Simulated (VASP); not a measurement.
Wanted: the native input for a VASP 6.6.1 run.

```
Task                   : single point
Functional             : PBE
Potentials or basis    : VASP PAW PBE potentials, release 64 (Ru_pv, Ni, Co, B)
Cutoff                 : 420 eV
k mesh                 : 1 × 1 × 1, shifted
Occupations            : fermi-dirac, width 0.2887 eV
Spin                   : no spin polarisation
Dipole correction      : no
Further INCAR settings : LREAL = Auto; ALGO = Normal; EDIFF = 1e-06; NBANDS = 163; ISYM = -1
```

The structure of Co3Ni5BRu15 lies in POSCAR:

```
Co3Ni5BRu15
1.0
    6.6433420000      0.4249620000      0.2441070000
    0.4249620000      7.1034400000     -0.0231330000
    0.2441070000     -0.0231330000      6.5337520000
Ru Ni Co B
15 5 3 1
Direct
    0.4071424677      0.3717022042      0.0537060881
    0.6271195588      0.3135475247      0.3518355182
    0.8649305511      0.6520261856      0.2369993106
    0.7140547245      0.2650327630      0.8295272374
    0.6733371624     -0.0194044527      0.1838214554
    0.2557651906      0.1251981019      0.3338819922
    0.8190186843      0.8521639500      0.7602259643
    0.0489363666      0.1795157851      0.8163534565
    0.8900745729      0.0880566199      0.4677640933
    1.0441631538      0.3323961533      0.1032634519
    0.9741857649      0.5274570791      0.8750981213
    0.5796890011      0.6476383971      1.0011798238
    0.6349992478      0.5806687492      0.6384891635
    0.4767481663      0.0248795762      0.5935430323
    0.3068985024      0.3546398096      0.6628111704
    0.2868058698      0.7875887539      0.7605608493
   -0.0307397789      0.3709810332      0.5366909701
    1.0522274318      0.9541094278      0.1331754452
    0.1971520816      0.6814055305      0.0872971228
    0.0929632097      0.8178813726      0.4904287888
    0.3757968175      1.0227583226     -0.0004432622
    0.2837425912      0.4819094588      0.3650518812
    0.4456369539      0.7591341899      0.3694696327
    0.7384045718      0.8165797920      0.4959772295
```

One way to write it, as run:

INCAR

```
SYSTEM = Co3Ni5BRu15
PREC     = Accurate       ! precision mode
ENCUT    = 420            ! plane-wave cutoff, eV
EDIFF    = 1E-6           ! SCF threshold, eV
ISMEAR   = -1             ! smearing method
SIGMA    = 0.2887         ! smearing width, eV
LREAL    = Auto         
LASPH    = .True.         ! aspherical terms in the spheres
NELM     = 120            ! most SCF steps
ALGO     = Normal         ! electronic algorithm
ISIF     = 2              ! what is computed and relaxed
LWAVE    = .False.        ! write WAVECAR
LCHARG   = .False.        ! write CHGCAR
GGA      = PE             ! functional
ISYM     = -1           
NBANDS   = 163            ! bands
GGA_COMPAT= .False.
```

KPOINTS

```
explicit points
1
Reciprocal
  0.25000000   0.25000000   0.25000000 1
```

Potentials or basis: VASP PAW PBE potentials, release 64 (Ru_pv, Ni, Co, B).

Command:

```console
$ cat potpaw_PBE.64/Ru_pv/POTCAR potpaw_PBE.64/Ni/POTCAR potpaw_PBE.64/Co/POTCAR potpaw_PBE.64/B/POTCAR > POTCAR
$ mpirun -np 1 vasp_std > vasp.out
```

It gave:

- Pressure: 23.5 GPa
- Largest force: 10.780 eV/Å

Caveat: the highest band isn't always empty, so the run may have too few bands; the atoms stand as in a frame of molecular dynamics; so wide a smearing shifts energies and pressures.

Run time: 11 min on 1 thread of Intel Xeon 8259CL (shared host), peak memory 0.36 GiB.

Checking the settings:

The output of the VASP run above holds a warning:

```
Your highest band is occupied at some k-points! Unless you are
performing a calculation for an insulator or semiconductor, without
unoccupied bands, you have included TOO FEW BANDS!! Please increase
the parameter NBANDS in file INCAR to ensure that the highest band
is unoccupied at all k-points. It is always recommended to include
a few unoccupied bands to accelerate the convergence of
molecular-dynamics runs (even for insulators or semiconductors),
since the presence of unoccupied bands improves wavefunction
prediction and helps to suppress 'band-crossings'.
```

With 163 bands the highest one wasn't always empty. A run without an empty band can't tell whether further states should be occupied, and if they should, its results are off.

The run was repeated with this line in the INCAR, all else as before:

```
NBANDS = 229
```

The warning no longer appears.

|  | first run | second run |
| --- | --- | --- |
| pressure (GPa) | 23.53 | 23.59 |
| largest force on an atom (eV/Å) | 10.780 | 10.783 |

Here the values hardly move, which could only be known by checking.

Both runs used VASP 6.6.1, the later one in a build with local bug fixes. The second took 204 s on one core of an Intel Xeon 6975P-C, on a shared host.
